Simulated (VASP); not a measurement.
**P: relaxation of cell and atoms with LDA**

P:

```
P
1.0
     2.78186    0.00000    0.00000
    -1.39093    2.40916    0.00000
     0.00000    0.00000    9.08555
P
4
Direct
  0.00000 0.00000 0.00000
  0.00000 0.00000 0.50000
  0.33333 0.66667 0.25000
  0.66667 0.33333 0.75000
```

This isn't the form of P at room conditions, which is orthorhombic.

- Program: VASP 6.6.1
- Task: relaxation of cell and atoms
- Functional: LDA
- Potentials or basis: VASP PAW LDA potentials, release 64 (P)
- Cutoff: 500 eV
- k mesh: 13 × 13 × 4
- Occupations: fermi-dirac, width 0.1 eV
- Spin: no spin polarisation
- Dipole correction: no
- Further INCAR settings: ALGO = Normal; EDIFF = 1e-07; IBRION = 2; EDIFFG = -0.01; NSW = 80; ISIF = 3

```yaml
Relaxed_volume: 13.99 Å³/atom
Relaxed_cell: a = 2.597 Å, b = 2.597 Å, c = 9.577 Å, α = 90.00°, β = 90.00°, γ = 120.00°
Space_group_after_relaxing_to_0.1_Å: P6_3/mmc (No. 194)
Energy_gained_by_relaxing: 57.7 meV/atom
Ionic_steps: 12
Pressure_after_relaxing: 0.1 GPa
```

The path:
```
step  energy change (eV)  largest force (eV/Å)  pressure (GPa)  volume (Å³)
   1              0.0000                0.0000           -8.03        60.89
   2             -0.1404                0.0000            2.31        54.41
   3             -0.1475                0.0000            0.17        55.48
   4             -0.1569                0.0000            0.24        55.43
   5             -0.1875                0.0000            0.55        55.24
   6             -0.2206                0.0000            2.56        54.74
   7             -0.2234                0.0000            1.87        54.88
   8             -0.2301                0.0000            0.71        55.60
   9             -0.2307                0.0000            0.25        55.90
  10             -0.2307                0.0000            0.28        55.88
  11             -0.2309                0.0000            0.12        55.93
  12             -0.2310                0.0000            0.06        55.96
```

Final structure:
```yaml
crystal:
  lattice:
    - [2.59742, 0.00000, 0.00000]
    - [-1.29871, 2.24943, 0.00000]
    - [0.00000, 0.00000, 9.57694]
  atoms:
    - { symbol: P, position: [0.00000, 0.00000, 0.00000] }
    - { symbol: P, position: [0.00000, 0.00000, 0.50000] }
    - { symbol: P, position: [0.33333, 0.66667, 0.25000] }
    - { symbol: P, position: [0.66667, 0.33333, 0.75000] }
```

Levels at points of the mesh, in eV from the Fermi level:
```tsv
k point	band 8	band 9	band 10	band 11	band 12	band 13
(0.00, 0.00, 0.00)	4.71	6.75	6.75	7.33	7.33	7.39
(0.00, 0.00, 0.50)	1.55	6.92	6.92	6.92	6.92	7.87
```

Wall time 7 min on 1 thread of Intel(R) Xeon(R) Processor (Emerald Rapids), with other jobs on the host, peak memory 0.17 GiB.

Caveat: the highest band isn't always empty, so the run may have too few bands.

Refining the calculation:

There is a warning in the output of the VASP run above:

```
Your highest band is occupied at some k-points! Unless you are
performing a calculation for an insulator or semiconductor, without
unoccupied bands, you have included TOO FEW BANDS!! Please increase
the parameter NBANDS in file INCAR to ensure that the highest band
is unoccupied at all k-points. It is always recommended to include
a few unoccupied bands to accelerate the convergence of
molecular-dynamics runs (even for insulators or semiconductors),
since the presence of unoccupied bands improves wavefunction
prediction and helps to suppress 'band-crossings'.
```

With 14 bands the highest one wasn't always empty. A run without an empty band can't tell whether further states should be occupied, and if they should, its results are off.

The run was repeated with this line in the INCAR, and nothing else changed:

```
NBANDS = 20
```

The warning no longer appears.

|  | first run | second run |
| --- | --- | --- |
| relaxed volume per atom (Å³) | 13.99 | 13.99 |
| relaxed length of the first cell vector (Å) | 2.597 | 2.597 |
| relaxed length of the third cell vector (Å) | 9.577 | 9.577 |

Here the values hardly move, which could only be known by checking.

Both runs used VASP 6.6.1, the later one in a build with local bug fixes. The second took 224 s on one core of an Intel Xeon Platinum 8375C, on a shared host.

The calculation was launched with:

```sh
cat potpaw_LDA.64/P/POTCAR > POTCAR
mpirun -np 1 vasp_std > vasp.out
```
